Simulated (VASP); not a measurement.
# Al (P6_3/mmc) in VASP: elastic constants with LDA

Aim: the elastic constants of Al with LDA.

Program: VASP 6.6.1. These are calculated values, not measurements. Logs are shortened: lines on timing, memory, paths and dates and some standing lists are left out, and cuts for length are marked.

**1. The cell of the first run**

The structure is hexagonal, space group P6_3/mmc (No. 194). The conventional cell has a = 2.720 Å, b = 2.720 Å, c = 8.926 Å, α = 90.00°, β = 90.00°, γ = 120.00°. Within 3.6 Å of Al (site symmetry -3m) lie 12 Al at 2.72 to 2.73 Å. Al (site symmetry -6m2) has 12 Al at 2.72 to 2.73 Å within 3.6 Å.

This isn't the form of Al at room conditions, which is fcc.

**2. Elastic constants, LDA**

File INCAR:

```
SYSTEM = Al
PREC = Accurate ; ENCUT = 600
EDIFF = 1E-8 ; ISMEAR = -1
SIGMA = 0.15 ; LREAL = .False.
LASPH = .True. ; NELM = 60
ALGO = Normal ; ISIF = 3
LWAVE = .False. ; LCHARG = .False.
GGA = CA ; IBRION = 6
NFREE = 2 ; POTIM = 0.015
NSW = 1 ; KPAR = 4
```

File KPOINTS:

```
Automatic mesh
0
Gamma
  18 18 6
  0 0 0
```

File POSCAR:

```
Al
1.0
    2.7200318425      0.0000000000      0.0000000000
   -1.3600159213      2.3556166747      0.0000000000
    0.0000000000      0.0000000000      8.9257406794
Al
4
Direct
    0.0000000000      0.0000000000      0.0000000000
    0.3333333333      0.6666666667      0.2500000000
    0.0000000000      0.0000000000      0.5000000000
    0.6666666667      0.3333333333      0.7500000000
```

Potentials or basis: VASP PAW LDA potentials, release 64 (Al).

Launch:

```
cat potpaw_LDA.64/Al/POTCAR > POTCAR
mpirun -np 4 vasp_std > vasp.out
```

OUTCAR:

```text
SYSTEM = Al
   PREC = Accurate
   ENCUT = 600
   EDIFF = 1E-8
   ISMEAR = -1
   LREAL = .False.
   LASPH = .True.
   NELM = 60
   ISIF = 3
   GGA = CA
   IBRION = 6
   NFREE = 2
   POTIM = 0.015
   NSW = 1

 ion  position               nearest neighbor table
   1  0.000  0.000  0.000-   2 2.73   4 2.73   4 2.73   2 2.73   4 2.73   2 2.73
   2  0.333  0.667  0.250-   1 2.73   3 2.73   1 2.73   3 2.73   1 2.73   3 2.73
   3  0.000  0.000  0.500-   2 2.73   4 2.73   4 2.73   2 2.73   4 2.73   2 2.73
   4  0.667  0.333  0.750-   1 2.73   3 2.73   1 2.73   3 2.73   1 2.73   3 2.73

  LATTYP: Found a hexagonal cell.
 ALAT       =     2.7200318425
 C/A-ratio  =     3.2814838929

  Lattice vectors:

 A1 = (   2.7200318425,   0.0000000000,   0.0000000000)
 A2 = (  -1.3600159213,   2.3556166747,   0.0000000000)
 A3 = (   0.0000000000,   0.0000000000,   8.9257406794)

Analysis of symmetry for initial positions (statically):
=====================================================================
 Subroutine PRICEL returns:
 Original cell was already a primitive cell.

 Routine SETGRP: Setting up the symmetry group for a
 hexagonal supercell.

 Subroutine GETGRP returns: Found 24 space group operations
 (whereof 12 operations were pure point group operations)
 out of a pool of 24 trial point group operations.

The static configuration has the point symmetry D_3d.
 The point group associated with its full space group is D_6h.

Analysis of symmetry for dynamics (positions and initial velocities):
=====================================================================
 Subroutine PRICEL returns:
 Original cell was already a primitive cell.

 Routine SETGRP: Setting up the symmetry group for a
 hexagonal supercell.

 Subroutine GETGRP returns: Found 24 space group operations
 (whereof 12 operations were pure point group operations)
 out of a pool of 24 trial point group operations.

The dynamic configuration has the point symmetry D_3d.
 The point group associated with its full space group is D_6h.

 Subroutine INISYM returns: Found 24 space group operations
 (whereof 12 operations are pure point group operations),
 and found     1 'primitive' translations

----------------------------------------------------------------------------------------

                                     Primitive cell

  volume of cell :      57.1904

  direct lattice vectors                    reciprocal lattice vectors
     2.720031843  0.000000000  0.000000000     0.367642755  0.212258644  0.000000000
    -1.360015921  2.355616675  0.000000000     0.000000000  0.424517287  0.000000000
     0.000000000  0.000000000  8.925740679     0.000000000  0.000000000  0.112035520

  length of vectors
     2.720031843  2.720031843  8.925740679     0.424517287  0.424517287  0.112035520

  position of ions in fractional coordinates (direct lattice)
     0.000000000  0.000000000  0.000000000
     0.333333333  0.666666667  0.250000000
     0.000000000  0.000000000  0.500000000
     0.666666667  0.333333333  0.750000000

  ion indices of the primitive-cell ions
   primitive index   ion index
                 1           1
                 2           2
                 3           3
                 4           4

----------------------------------------------------------------------------------------

 KPOINTS: Automatic mesh

Automatic generation of k-mesh.
 Grid dimensions read from file:
 generate k-points for:   18   18    6

 Generating k-lattice:

  Cartesian coordinates                     Fractional coordinates (reciprocal lattice)
     0.020424597  0.011792147  0.000000000     0.055555556 -0.000000000  0.000000000
     0.000000000  0.023584294  0.000000000     0.000000000  0.055555556  0.000000000
     0.000000000  0.000000000  0.018672587     0.000000000  0.000000000  0.166666667

  Length of vectors
     0.023584294  0.023584294  0.018672587

  Shift w.r.t. Gamma in fractional coordinates (k-lattice)
     0.000000000  0.000000000  0.000000000

 Subroutine IBZKPT returns following result:
[... 73 lines left out ...]
   LORBIT       =      0    0 simple, 1 ext, 2 COOP (PROOUT), +10 PAW based schemes
   GGA     = CA    functional components
   LHFCALC =     F    Hartree Fock is set to
   AEXX    =    0.0000 exact exchange contribution
   IVDW    =     0    specifies the selected vdW correction
   LEPSILON=     F    determine dielectric tensor
   LRPA    =     F    only Hartree local field effects (RPA)
 finite differences with symmetry
 non-spin polarized calculation
  energy-cutoff  :      600.00
  volume of cell :       57.19
 maximum number of plane-waves:      1962
 NGX is ok and might be reduce to    24
   NGX = 11   NGY = 11   NGZ = 35

--------------------------------------- Ionic step        1  -------------------------------------------

 number of electron      12.0000000 magnetization

 Free energy of the ion-electron system (eV)
  ---------------------------------------------------
  ext. energy  EPLUGINS =         0.00000000
  ---------------------------------------------------
  free energy    TOTEN  =       -16.56861519 eV

  energy without entropy =      -16.46331442  energy(sigma->0) =      -16.51596481

------------------------ aborting loop because EDIFF is reached ----------------------------------------

  FORCE on cell =-STRESS in cart. coord.  units (eV):
  Direction    XX          YY          ZZ          XY          YZ          ZX
  --------------------------------------------------------------------------------------
  -------------------------------------------------------------------------------------
  Total        3.9848444      3.9848444      3.9832809     -0.0000000      0.0000000      0.0000000
  in kB      111.6346652    111.6346652    111.5908634     -0.0000000      0.0000000      0.0000000
  external PRESSURE =     111.6200646 kB  Pullay stress =       0.0000000 kB
[... 95 lines left out ...]
  FREE ENERGIE OF THE ION-ELECTRON SYSTEM (eV)
  ---------------------------------------------------
  free  energy   TOTEN  =       -16.4998839645 eV

  energy  without entropy=      -16.3958757070  energy(sigma->0) =      -16.44787984

[... ionic steps 4 to 18 ...]

--------------------------------------- Ionic step       19  -------------------------------------------

 number of electron      12.0000000 magnetization

------------------------ aborting loop because EDIFF is reached ----------------------------------------
[... 71 lines left out ...]
--------------------------------------- Ionic step       21  -------------------------------------------

 number of electron      12.0000000 magnetization

 Free energy of the ion-electron system (eV)
  ---------------------------------------------------
  ext. energy  EPLUGINS =         0.00000000
  ---------------------------------------------------
  free energy    TOTEN  =       -16.56775964 eV

  energy without entropy =      -16.46246951  energy(sigma->0) =      -16.51511457

 E-fermi :   9.3441     XC(G=0): -10.8850

 val. band max:        9.3439806067   @ k =   0.3333   0.3333   0.3333
 cond. band min:       9.3635590048   @ k =   0.3889   0.1111   0.5000
 fundamental gap:      0.0195783981
 Fermi energy:         9.3440945943

 k-point     1 :       0.0000    0.0000    0.0000
  band No.  band energies     occupation
      1      -2.7633      2.00000
      2      -0.9461      2.00000
      3      -0.9031      2.00000
      4       4.1988      2.00000
      5       4.7021      2.00000
      6      12.9751      0.00000
      7      12.9980      0.00000
      8      21.1332      0.00000
      9      21.1332      0.00000
     10      21.1602      0.00000
[... 287 lines left out ...]
 k-point    24 :       0.3889    0.1111    0.0000
  band No.  band energies     occupation
      1       2.6085      2.00000
      2       4.3089      2.00000
      3       4.3531      2.00000
      4       5.3798      2.00000
      5       7.1774      2.00000
      6       7.2207      2.00000
      7       9.2879      1.18526
      8       9.9811      0.02822
      9      11.8238      0.00000
     10      11.9896      0.00000

 [... further k-points ...]

------------------------ aborting loop because EDIFF is reached ----------------------------------------

  FORCE on cell =-STRESS in cart. coord.  units (eV):
  Direction    XX          YY          ZZ          XY          YZ          ZX
  --------------------------------------------------------------------------------------
  -------------------------------------------------------------------------------------
  Total        3.9864372      3.9864372      3.9876705     -0.0000000      0.0000000     -0.0000000
  in kB      111.6792889    111.6792889    111.7138388     -0.0000000      0.0000000     -0.0000000
  external PRESSURE =     111.6908055 kB  Pullay stress =       0.0000000 kB
[... 19 lines left out ...]
  FREE ENERGIE OF THE ION-ELECTRON SYSTEM (eV)
  ---------------------------------------------------
  free  energy   TOTEN  =       -16.5677596379 eV

  energy  without entropy=      -16.4624695053  energy(sigma->0) =      -16.51511457

 INTERNAL STRAIN TENSORS FROM STRAINED CELLS
 ============================================

 INTERNAL STRAIN TENSOR FOR ION    1 for displacements in x,y,z  (eV/Angst):
          X           Y           Z          XY          YZ          ZX
  --------------------------------------------------------------------------------
  x     0.00000    -0.00000    -0.00000     0.00000    -0.00000     0.00000
  y    -0.00000    -0.00000     0.00000     0.00000    -0.00000     0.00000
  z     0.00000     0.00000    -0.00000     0.00000     0.00000     0.00000

 INTERNAL STRAIN TENSORS FROM DISPLACED ATOMS
 ============================================

 INTERNAL STRAIN TENSOR FOR ION    1 for displacements in x,y,z  (eV/Angst):
          X           Y           Z          XY          YZ          ZX
  --------------------------------------------------------------------------------
  x     0.00000     0.00000     0.00000     0.00000     0.00000     0.00000
  y     0.00000     0.00000     0.00000     0.00000     0.00000     0.00000
  z     0.00000     0.00000     0.00000     0.00000     0.00000     0.00000

 INTERNAL STRAIN TENSOR FOR ION    4 for displacements in x,y,z  (eV/Angst):
          X           Y           Z          XY          YZ          ZX
  --------------------------------------------------------------------------------
  x     0.00000    -0.00000     0.00000    -0.74247     0.00000     0.00000
  y    -0.74247     0.74247     0.00000    -0.00000     0.00000     0.00000
  z    -0.00000    -0.00000    -0.00000     0.00000     0.00000    -0.00000

 Eigenvectors and eigenvalues of the dynamical matrix
 ----------------------------------------------------

   1 f  =   11.768801 THz    73.945560 2PiTHz  392.564959 cm-1    48.671830 meV
             X         Y         Z           dx          dy          dz
      0.000000  0.000000  0.000000     0.000000    0.000000   -0.499999
     -0.000000  1.570411  2.231435     0.000000    0.000000    0.500001
      0.000000  0.000000  4.462870     0.000000    0.000000   -0.499999
      1.360016  0.785206  6.694306    -0.000000   -0.000000    0.500001
[... 71 lines left out ...]
  12 f/i=    0.000150 THz     0.000942 2PiTHz    0.005003 cm-1     0.000620 meV
             X         Y         Z           dx          dy          dz
      0.000000  0.000000  0.000000    -0.356550    0.350512   -0.000000
     -0.000000  1.570411  2.231435    -0.356569    0.350531   -0.000000
      0.000000  0.000000  4.462870    -0.356550    0.350512   -0.000000
      1.360016  0.785206  6.694306    -0.356569    0.350531   -0.000000

--------------------------------------------------------------------------------------------------------

 ELASTIC MODULI CONTR FROM IONIC RELAXATION (kBar)
 Direction    XX          YY          ZZ          XY          YZ          ZX
 --------------------------------------------------------------------------------
 XX         -16.4547     16.4547      0.0000      0.0000      0.0000     -0.0000
 YY          16.4547    -16.4547     -0.0000      0.0000      0.0000      0.0000
 ZZ           0.0000     -0.0000     -0.0000      0.0000      0.0000     -0.0000
 XY           0.0000      0.0000      0.0000    -16.4547      0.0000     -0.0000
 YZ           0.0000      0.0000      0.0000      0.0000      0.0000      0.0000
 ZX          -0.0000      0.0000     -0.0000     -0.0000      0.0000     -0.0000
 --------------------------------------------------------------------------------

 TOTAL ELASTIC MODULI (kBar)
 Direction    XX          YY          ZZ          XY          YZ          ZX
 --------------------------------------------------------------------------------
 XX        1995.7661    901.6572    703.3314     -0.0000      0.0000      0.0000
 YY         901.6572   1995.7661    703.3314     -0.0000     -0.0000      0.0000
 ZZ         703.3314    703.3314   2115.3731     -0.0000     -0.0000     -0.0000
 XY          -0.0000     -0.0000     -0.0000    547.0545      0.0000     -0.0000
 YZ           0.0000      0.0000     -0.0000      0.0000    446.0026     -0.0000
 ZX           0.0000      0.0000     -0.0000     -0.0000     -0.0000    446.0026
 --------------------------------------------------------------------------------
```

It took 16 min on 4 MPI ranks of Oxide Virtual Turin-like, shared host; peak memory 0.69 GiB.

Results:

| Item | Value |
| --- | --- |
| Voigt bulk modulus | 130 GPa |
| Highest phonon frequency at Γ | 393 cm⁻¹ |

Phonon frequencies in cm⁻¹ (negative: imaginary):
```tsv
q point	frequencies
(0.000, 0.000, 0.000)	0 0 0 109 109 138 138 180 180 276 279 393
```

Elastic tensor in Voigt notation (GPa, in the Cartesian axes of the cell as first typed):
```
211 101  81   0   0   0
101 211  81   0   0   0
 81  81 223   0   0   0
  0   0   0  45   0   0
  0   0   0   0  45   0
  0   0   0   0   0  55
```

Clamped-ion elastic tensor (GPa):
```
212 100  81   0   0   0
100 212  81   0   0   0
 81  81 223   0   0   0
  0   0   0  45   0   0
  0   0   0   0  45   0
  0   0   0   0   0  56
```

On the elastic constants: the cell is under a pressure of 11.2 GPa, the mean of the first three numbers on OUTCAR's first "in kB" line. By convention, VASP's IBRION = 6 tables give the curvature of the energy in logarithmic strain, while the moduli and stability follow from the slopes of stress against strain. In a stressed cell the two differ by the pressure in the nine constants of the upper-left block (C11, C12, …, C33). So 11.2 GPa was added to those nine, and the others, such as C44, are unchanged. That makes C11 211 GPa in place of 200, and the Voigt bulk modulus 130 GPa in place of 119. The table in the OUTCAR excerpt is as VASP printed it.

Caveat: the cell is under stress, which shifts elastic constants.

A second look at the settings:

There is a warning in the output of the VASP run above:

```
Your highest band is occupied at some k-points! Unless you are
performing a calculation for an insulator or semiconductor, without
unoccupied bands, you have included TOO FEW BANDS!! Please increase
the parameter NBANDS in file INCAR to ensure that the highest band
is unoccupied at all k-points. It is always recommended to include
a few unoccupied bands to accelerate the convergence of
molecular-dynamics runs (even for insulators or semiconductors),
since the presence of unoccupied bands improves wavefunction
prediction and helps to suppress 'band-crossings'.
```

With 10 bands the highest one wasn't always empty. A run without an empty band can't tell whether further states should be occupied, and if they should, its results are off.

So the calculation was run again with this line in the INCAR, and nothing else changed:

```
NBANDS = 16
```

The warning no longer appears.

|  | first run | second run |
| --- | --- | --- |
| lowest mode of the calculated cell (cm⁻¹) | 0 | 0 |
| highest mode of the calculated cell (cm⁻¹) | 393 | 393 |

Here the values hardly move, which could only be known by checking.

Both runs used VASP 6.6.1, the later one in a build with local bug fixes. The second took 59 min on one core of an Intel Xeon Platinum 8375C, on a shared host.
